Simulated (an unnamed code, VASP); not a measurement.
# SnSe2 in two plane-wave programs, part 2 of 2

One calculation is typed for both programs; each brings its own data sets. How far apart do they land? The cell is taken from a series of runs on this material, whose earlier steps may have relaxed, scaled, displaced or heated it; both programs get it as it stands.

VASP 6.6.1 and the unnamed code.

So far: The structure; the unnamed code: zone-centre phonons, PBE with D3(BJ).

## Step 3: VASP: zone-centre phonons, PBE with D3(BJ)

Level of this step: PBE with D3(BJ); plane waves and PAW (Sn_d, Se) (VASP).

The same cell, functional and mesh now go to VASP, with its own data sets.

Lines of VASP's logs that name or quote its potential files are left out.

Input file INCAR:

```
SYSTEM = SnSe2
PREC = Accurate
ENCUT = 500
EDIFF = 1E-08
NELM = 120
ISMEAR = 0
SIGMA = 0.01
LREAL = .FALSE.
ALGO = Normal
GGA = PE
IVDW = 12
NBANDS = 19
LORBIT = 11
LWAVE = .FALSE.
LCHARG = .FALSE.
ISIF = 2
LDIPOL = .TRUE.
IDIPOL = 3
DIPOL = 0.5 0.5 0.318
LVHAR = .TRUE.
IBRION = 6
NFREE = 2
POTIM = 0.015
NSW = 1
LASPH = .TRUE.
GGA_COMPAT = .FALSE.
EFERMI = MIDGAP
NELMDL = -8
KPAR = 2
```

Input file POSCAR:

```
SnSe2
1.0
    3.8242510357      0.0000000000      0.0000000000
   -1.9121255178      3.3118985474      0.0000000000
    0.0000000000      0.0000000000     30.0799871200
Sn Se
1 2
Direct
    0.0000000000      0.0000000000      0.3181517320
    0.3333333333      0.6666666667      0.3713561945
    0.6666666667      0.3333333333      0.2649472695
```

Input file KPOINTS:

```
Automatic mesh
0
Gamma
9 9 1
0 0 0
```

Potentials, in the order of the species: Sn_d and Se (PBE family, release 64).

On the command line:

```
mpirun -np 2 vasp_std
```

Some long numbers in the logs are rounded to 6 decimals here.

What it wrote:

```text
[banner, memory and clock lines left out]
running    2 mpi-ranks, on    1 nodes
 distrk:  each k-point on    1 cores,    2 groups
 distr:  one band on    1 cores,    1 groups

 POSCAR found type information on POSCAR SnSe
 POSCAR found :  2 types and       3 ions
 LDA part: xc-table for (Slater+PW92), standard interpolation
 POSCAR, INCAR and KPOINTS ok, starting setup
 FFT: planning ... GRIDC
 FFT: planning ... GRID_SOFT
 FFT: planning ... GRID
 WAVECAR not read
 entering main loop
       N       E                     dE             d eps       ncg     rms          rms(c)
DAV:   1     0.178379498855E+03    0.17838E+03   -0.10328E+04   544   0.997E+02
DAV:   2     0.980686831291E+01   -0.16857E+03   -0.16349E+03   623   0.216E+02
DAV:   3    -0.115519085669E+02   -0.21359E+02   -0.21303E+02   581   0.885E+01
DAV:   4    -0.121179769370E+02   -0.56607E+00   -0.56527E+00   617   0.177E+01
DAV:   5    -0.121304210300E+02   -0.12444E-01   -0.12443E-01   638   0.272E+00
DAV:   6    -0.121307762036E+02   -0.35517E-03   -0.35517E-03   651   0.378E-01
DAV:   7    -0.121307804661E+02   -0.42625E-05   -0.42623E-05   671   0.423E-02
DAV:   8    -0.121307805901E+02   -0.12406E-06   -0.12393E-06   675   0.607E-03    0.481E+00
DAV:   9    -0.118739379524E+02    0.25684E+00   -0.57876E-01   690   0.781E+00    0.312E+00
DAV:  10    -0.118574836315E+02    0.16454E-01   -0.23134E-01   545   0.318E+00    0.503E-01
DAV:  11    -0.118533571766E+02    0.41265E-02   -0.26212E-02   598   0.164E+00    0.288E-01
DAV:  12    -0.118536038055E+02   -0.24663E-03   -0.24533E-03   545   0.317E-01    0.607E-02
DAV:  13    -0.118535980887E+02    0.57167E-05   -0.15559E-04   671   0.119E-01    0.319E-02
DAV:  14    -0.118536191890E+02   -0.21100E-04   -0.97153E-05   566   0.504E-02    0.106E-02
[...]
DAV:  21    -0.118538332921E+02   -0.39232E-05   -0.10636E-07   495   0.168E-03    0.229E-04
DAV:  22    -0.118538345888E+02   -0.12966E-05   -0.13955E-08   507   0.473E-04    0.242E-04
DAV:  23    -0.118538359266E+02   -0.13378E-05   -0.17770E-08   423   0.351E-04    0.219E-04
DAV:  24    -0.118538365037E+02   -0.57714E-06   -0.45859E-09   524   0.216E-04    0.686E-05
DAV:  25    -0.118538367431E+02   -0.23945E-06   -0.62999E-10   488   0.143E-04    0.112E-04
DAV:  26    -0.118538368071E+02   -0.63927E-07    0.14750E-09   510   0.908E-05    0.139E-05
DAV:  27    -0.118538368191E+02   -0.12020E-07    0.18499E-09   449   0.383E-05    0.642E-06
DAV:  28    -0.118538368251E+02   -0.60131E-08    0.18489E-09   413   0.339E-05
   1 F= -.12611298E+02 E0= -.12611298E+02  d E =0.000000E+00
[... from here on, the cycles between the ionic steps are left out ...]
   2 F= -.12610714E+02 E0= -.12610714E+02  d E =0.000000E+00
   4 F= -.12609469E+02 E0= -.12609469E+02  d E =0.000000E+00
   5 F= -.12609466E+02 E0= -.12609466E+02  d E =0.000000E+00
   6 F= -.12610965E+02 E0= -.12610965E+02  d E =0.000000E+00
   7 F= -.12610965E+02 E0= -.12610965E+02  d E =0.000000E+00
   8 F= -.12610525E+02 E0= -.12610525E+02  d E =0.000000E+00
 Finite differences progress:
  Degree of freedom:   4/  4
  Displacement:        1/  2
  Total:               7/  8
 bond charge predicted
       N       E                     dE             d eps       ncg     rms          rms(c)
DAV:   1    -0.118498996798E+02    0.43853E-02   -0.77795E-01   456   0.359E+00    0.270E-01
DAV:   2    -0.118513484475E+02   -0.14488E-02   -0.26079E-02   541   0.831E-01    0.712E-02
DAV:   3    -0.118514031625E+02   -0.54715E-04   -0.11984E-03   596   0.193E-01    0.438E-02
DAV:   4    -0.118513822085E+02    0.20954E-04   -0.68771E-05   610   0.427E-02    0.257E-02
DAV:   5    -0.118513782705E+02    0.39380E-05   -0.42106E-05   587   0.342E-02    0.106E-02
DAV:   6    -0.118513817672E+02   -0.34967E-05   -0.54908E-06   598   0.144E-02    0.671E-03
DAV:   7    -0.118513835517E+02   -0.17845E-05   -0.13381E-06   604   0.636E-03    0.311E-03
DAV:   8    -0.118513852991E+02   -0.17474E-05   -0.63362E-07   602   0.344E-03    0.879E-04
DAV:   9    -0.118513870895E+02   -0.17905E-05   -0.79788E-08   610   0.161E-03    0.346E-04
DAV:  10    -0.118513879842E+02   -0.89471E-06   -0.22511E-08   541   0.659E-04    0.234E-04
DAV:  11    -0.118513901344E+02   -0.21502E-05   -0.11619E-07   511   0.968E-04    0.199E-04
DAV:  12    -0.118513912453E+02   -0.11109E-05   -0.58579E-08   549   0.645E-04    0.840E-05
DAV:  13    -0.118513916393E+02   -0.39396E-06   -0.18338E-08   495   0.361E-04    0.552E-05
DAV:  14    -0.118513917670E+02   -0.12773E-06   -0.18831E-09   516   0.175E-04    0.345E-05
DAV:  15    -0.118513918350E+02   -0.68011E-07   -0.13988E-09   487   0.156E-04    0.248E-05
DAV:  16    -0.118513918483E+02   -0.13288E-07    0.13405E-09   533   0.712E-05    0.138E-05
DAV:  17    -0.118513918543E+02   -0.59422E-08    0.15704E-09   491   0.478E-05
   9 F= -.12610068E+02 E0= -.12610068E+02  d E =0.000000E+00
 Finite differences progress:
  Degree of freedom:   4/  4
  Displacement:        2/  2
  Total:               8/  8
```

From OUTCAR (step 3):

```text
ion  position               nearest neighbor table
   1  0.000  0.000  0.318-   3 2.73   2 2.73   3 2.73   2 2.73   3 2.73   2 2.73
   2  0.333  0.667  0.371-   1 2.73   1 2.73   1 2.73
   3  0.667  0.333  0.265-   1 2.73   1 2.73   1 2.73

  LATTYP: Found a hexagonal cell.
 ALAT       =     3.8242510357
 C/A-ratio  =     7.8655890629

 Subroutine GETGRP returns: Found 12 space group operations
 (whereof  6 operations were pure point group operations)

The static configuration has the point symmetry C_3v.
 The point group associated with its full space group is D_3d.

 Found     12 irreducible k-points:

   k-points           NKPTS =     12   k-points in BZ     NKDIM =     12   number of bands    NBANDS=     19

   dimension x,y,z NGX =    28 NGY =   28 NGZ =  224
   dimension x,y,z NGXF=    56 NGYF=   56 NGZF=  448

   ENCUT  =  500.0 eV  36.75 Ry    6.06 a.u.   6.97  6.97 54.84*2*pi/ulx,y,z

   NELECT =      26.0000    total number of electrons

 k-points in reciprocal lattice and weights: Automatic mesh
   0.00000000  0.00000000  0.00000000       0.012
   0.11111111 -0.00000000  0.00000000       0.074
   0.22222222  0.00000000  0.00000000       0.074
   0.33333333 -0.00000000  0.00000000       0.074
   0.44444444  0.00000000  0.00000000       0.074
   0.11111111  0.11111111  0.00000000       0.074
   0.22222222  0.11111111  0.00000000       0.148
   0.33333333  0.11111111  0.00000000       0.148
   0.44444444  0.11111111  0.00000000       0.074
   0.22222222  0.22222222  0.00000000       0.074
   0.33333333  0.22222222  0.00000000       0.148
   0.33333333  0.33333333  0.00000000       0.025

 Edisp (eV)   -0.75624

 dipolmoment           0.000000      0.000000     -0.002202 electrons x Angstroem

 average (electrostatic) potential at core
       1-110.7033       2 -61.3703       3 -61.3309

 E-fermi :  -3.5162

 k-point     1 :       0.0000    0.0000    0.0000
  band No.  band energies     occupation
    ...
      9      -5.0964      2.00000
     10      -4.4120      2.00000
     11      -4.4120      2.00000
     12      -4.0147      2.00000
     13      -4.0147      2.00000
     14      -2.3335      0.00000
     15      -0.8280      0.00000
     16       0.6875      0.00000
     17       0.6875      0.00000
     18       1.6351      0.00000
    ...

 k-point     2 :       0.1111   -0.0000    0.0000
  band No.  band energies     occupation
    ...
      9      -5.4026      2.00000
     10      -5.0390      2.00000
     11      -4.7809      2.00000
     12      -4.6182      2.00000
     13      -3.9374      2.00000
     14      -1.7843      0.00000
     15      -0.2112      0.00000
     16       0.5567      0.00000
     17       0.9654      0.00000
     18       1.7772      0.00000
    ...

 k-point     3 :       0.2222    0.0000    0.0000
  band No.  band energies     occupation
    ...
      9      -6.7682      2.00000
     10      -5.6489      2.00000
     11      -5.3681      2.00000
     12      -4.8418      2.00000
     13      -4.0064      2.00000
     14      -1.9076      0.00000
     15       0.0831      0.00000
     16       1.4489      0.00000
     17       1.4928      0.00000
     18       2.0611      0.00000
    ...

 Edisp (eV)   -0.75868

  Total       0.12270     0.12270     0.26845     0.00000     0.00000     0.00000
  in kB       0.51601     0.51601     1.12893     0.00000     0.00000     0.00000
  external pressure =        0.72 kB  Pullay stress =        0.00 kB

  energy-cutoff  :      500.00
  volume of cell :      380.98
      direct lattice vectors                 reciprocal lattice vectors
     3.824251036  0.000000000  0.000000000     0.261489110  0.150970808  0.000000000
    -1.912125518  3.311898547  0.000000000     0.000000000  0.301941616  0.000000000
     0.000000000  0.000000000 30.079987120     0.000000000  0.000000000  0.033244695

 POSITION                                       TOTAL-FORCE (eV/Angst)
 -----------------------------------------------------------------------------------
      0.00000      0.00000      9.57000         0.000000      0.000000     -0.123332
     -0.00000      2.20793     11.15539        -0.000000      0.000000      0.150117
      1.91213      1.10397      7.96961         0.000000     -0.000000     -0.026785
 -----------------------------------------------------------------------------------
    total drift:                                0.000000     -0.000000      0.000109

  FREE ENERGIE OF THE ION-ELECTRON SYSTEM (eV)
  ---------------------------------------------------
  free  energy   TOTEN  =       -12.6100680675 eV

  energy  without entropy=      -12.6100680675  energy(sigma->0) =      -12.61006807

 Eigenvectors and eigenvalues of the dynamical matrix
 ----------------------------------------------------

   1 f  =    7.666497 THz    48.170022 2PiTHz  255.726815 cm-1    31.706070 meV
             X         Y         Z           dx          dy          dz
      0.000000  0.000000  9.570000    -0.000000    0.000000   -0.755210
     -0.000000  2.207932 11.170390    -0.000000    0.000000    0.463496
      1.912126  1.103966  7.969610     0.000000   -0.000000    0.463496

   2 f  =    5.460966 THz    34.312262 2PiTHz  182.158222 cm-1    22.584731 meV
             X         Y         Z           dx          dy          dz
      0.000000  0.000000  9.570000    -0.000000    0.000000    0.000000
     -0.000000  2.207932 11.170390    -0.000000   -0.000000    0.707107
      1.912126  1.103966  7.969610     0.000000   -0.000000   -0.707107

   3 f  =    4.314286 THz    27.107458 2PiTHz  143.909088 cm-1    17.842445 meV
             X         Y         Z           dx          dy          dz
      0.000000  0.000000  9.570000    -0.350099   -0.670758    0.000000
     -0.000000  2.207932 11.170390     0.213929    0.409868    0.000000
      1.912126  1.103966  7.969610     0.213929    0.409868    0.000000

   4 f  =    4.314286 THz    27.107458 2PiTHz  143.909088 cm-1    17.842445 meV
             X         Y         Z           dx          dy          dz
      0.000000  0.000000  9.570000     0.670758   -0.350099   -0.000000
     -0.000000  2.207932 11.170390    -0.409868    0.213929    0.000000
      1.912126  1.103966  7.969610    -0.409868    0.213929   -0.000000

   5 f  =    3.212810 THz    20.186678 2PiTHz  107.167790 cm-1    13.287107 meV
             X         Y         Z           dx          dy          dz
      0.000000  0.000000  9.570000     0.000000    0.000000   -0.000000
     -0.000000  2.207932 11.170390     0.327191    0.626854   -0.000000
      1.912126  1.103966  7.969610    -0.327191   -0.626854   -0.000000

   6 f  =    3.212810 THz    20.186678 2PiTHz  107.167790 cm-1    13.287107 meV
             X         Y         Z           dx          dy          dz
      0.000000  0.000000  9.570000     0.000000    0.000000    0.000000
     -0.000000  2.207932 11.170390    -0.626854    0.327191   -0.000000
      1.912126  1.103966  7.969610     0.626854   -0.327191    0.000000

   7 f/i=    0.004093 THz     0.025717 2PiTHz    0.136526 cm-1     0.016927 meV
             X         Y         Z           dx          dy          dz
      0.000000  0.000000  9.570000    -0.000000   -0.000000   -0.655483
     -0.000000  2.207932 11.170390    -0.000000   -0.000000   -0.534014
      1.912126  1.103966  7.969610    -0.000000   -0.000000   -0.534014

   8 f/i=    0.007038 THz     0.044219 2PiTHz    0.234753 cm-1     0.029106 meV
             X         Y         Z           dx          dy          dz
      0.000000  0.000000  9.570000    -0.281598    0.590099   -0.000000
     -0.000000  2.207932 11.170390    -0.230420    0.482855   -0.000000
      1.912126  1.103966  7.969610    -0.230420    0.482855   -0.000000

   9 f/i=    0.007038 THz     0.044219 2PiTHz    0.234753 cm-1     0.029106 meV
             X         Y         Z           dx          dy          dz
      0.000000  0.000000  9.570000    -0.590099   -0.281598    0.000000
     -0.000000  2.207932 11.170390    -0.482855   -0.230420    0.000000
      1.912126  1.103966  7.969610    -0.482855   -0.230420    0.000000

 ELASTIC MODULI CONTR FROM IONIC RELAXATION (kBar)
 Direction    XX          YY          ZZ          XY          YZ          ZX
 --------------------------------------------------------------------------------
 XX         -32.2791    -29.0974    -79.7509     -0.0000     10.6790      0.0000
 YY         -29.0974    -32.2791    -79.7509     -0.0000    -10.6790     -0.0000
 ZZ         -79.7509    -79.7509   -207.2523     -0.0000     -0.0000     -0.0000
 XY          -0.0000     -0.0000     -0.0000     -1.5909     -0.0000     10.6790
 YZ          10.6790    -10.6790     -0.0000     -0.0000    -71.6840     -0.0000
 ZX           0.0000     -0.0000     -0.0000     10.6790     -0.0000    -71.6840
 --------------------------------------------------------------------------------

 vacuum level on the upper side and lower side of the slab         2.023         2.055

 total charge
# of ion       s       p       d       tot
------------------------------------------
    1        1.056   1.011  10.096  12.162
    2        1.483   2.309   0.025   3.817
    3        1.483   2.309   0.025   3.817
--------------------------------------------------
tot          4.021   5.630  10.146  19.797

[... 3 further parts left out ...]
```

CONTCAR:

```
SnSe2
   1.00000000000000
     3.8242510357000001    0.0000000000000000    0.0000000000000000
    -1.9121255178000001    3.3118985473999998    0.0000000000000000
     0.0000000000000000    0.0000000000000000   30.0799871199999984
  Sn              Se
     1     2
Direct
     0.0000000000000000    0.0000000000000000    0.3181517319999969
     0.3333333332999971    0.6666666667000031    0.3708575240737099
     0.6666666667000030    0.3333333332999970    0.2649472694999986
```

The last energy, forces, stress and levels in OUTCAR belong to the last displaced cell, not to the cell of POSCAR.

Levels, forces or a CONTCAR printed for this step are those of its last displaced cell, not of the structure at rest.

## Step 4: Comparison

Known differences besides the potentials themselves: fixed occupations in the unnamed code, narrow Gaussian smearing in VASP; the unnamed code cuts the interaction across the vacuum, VASP repeats the sheet with a dipole correction; the data sets hold 46 valence electrons in the unnamed code (on its PAW soft_1 files) and 26 in VASP; the cutoff is 420 eV in the unnamed code and 500 eV in VASP; the unnamed code takes the dispersion share of the force constants at frozen C6 weights, VASP differentiates the full forces; VASP uses finite displacements, the unnamed code perturbation theory. Total energies have different zeros and are not compared.

Both answers:

| quantity | unnamed code | VASP | difference |
| --- | --- | --- | --- |
| optical mode 1 to 2 (cm⁻¹) | 107.0 | 107.2 | -0.16 % |
| optical mode 3 to 4 (cm⁻¹) | 143.3 | 143.9 | -0.40 % |
| optical mode 5 (cm⁻¹) | 181.9 | 182.2 | -0.15 % |
| optical mode 6 (cm⁻¹) | 254.9 | 255.7 | -0.34 % |

Modes are paired by rising frequency, not by their patterns, so a pair may set unlike modes beside each other; they are those without the splitting of longitudinal modes. With vacuum in the cell, a pressure given here is an average over mostly empty space and none of the material.

## Step 5: Summary of results

```yaml
r_m_s_difference_of_the_optical_zone_centre_modes_each_program_s_sorted_by_frequency_zone_centre_phonons_pbe_with_d3_bj: 0.51 cm⁻¹
```

The r.m.s. difference of the optical zone-centre modes, each program's sorted by frequency is 0.51 cm⁻¹ (zone-centre phonons, PBE with D3(BJ)). The data sets hold unlike numbers of valence electrons (46 in the unnamed code and 26 in VASP), so part of the differences comes from the potentials. Such differences can come from data sets, numerical settings and the points named under the comparisons, not from the functional's error against experiment.

[Lines on the potential files, build, host, timing and source positions are cut from VASP's logs without a mark.]

[Logs are printed without paths, hosts, clocks, repeated set-up lines and the standing remarks that a program may print on its own settings, such as how far it seeks lower states.]

[Hosts, paths, dates, database ids (printed as entryN), source tags and the programs' standing remarks are cut or masked in the printed files.]
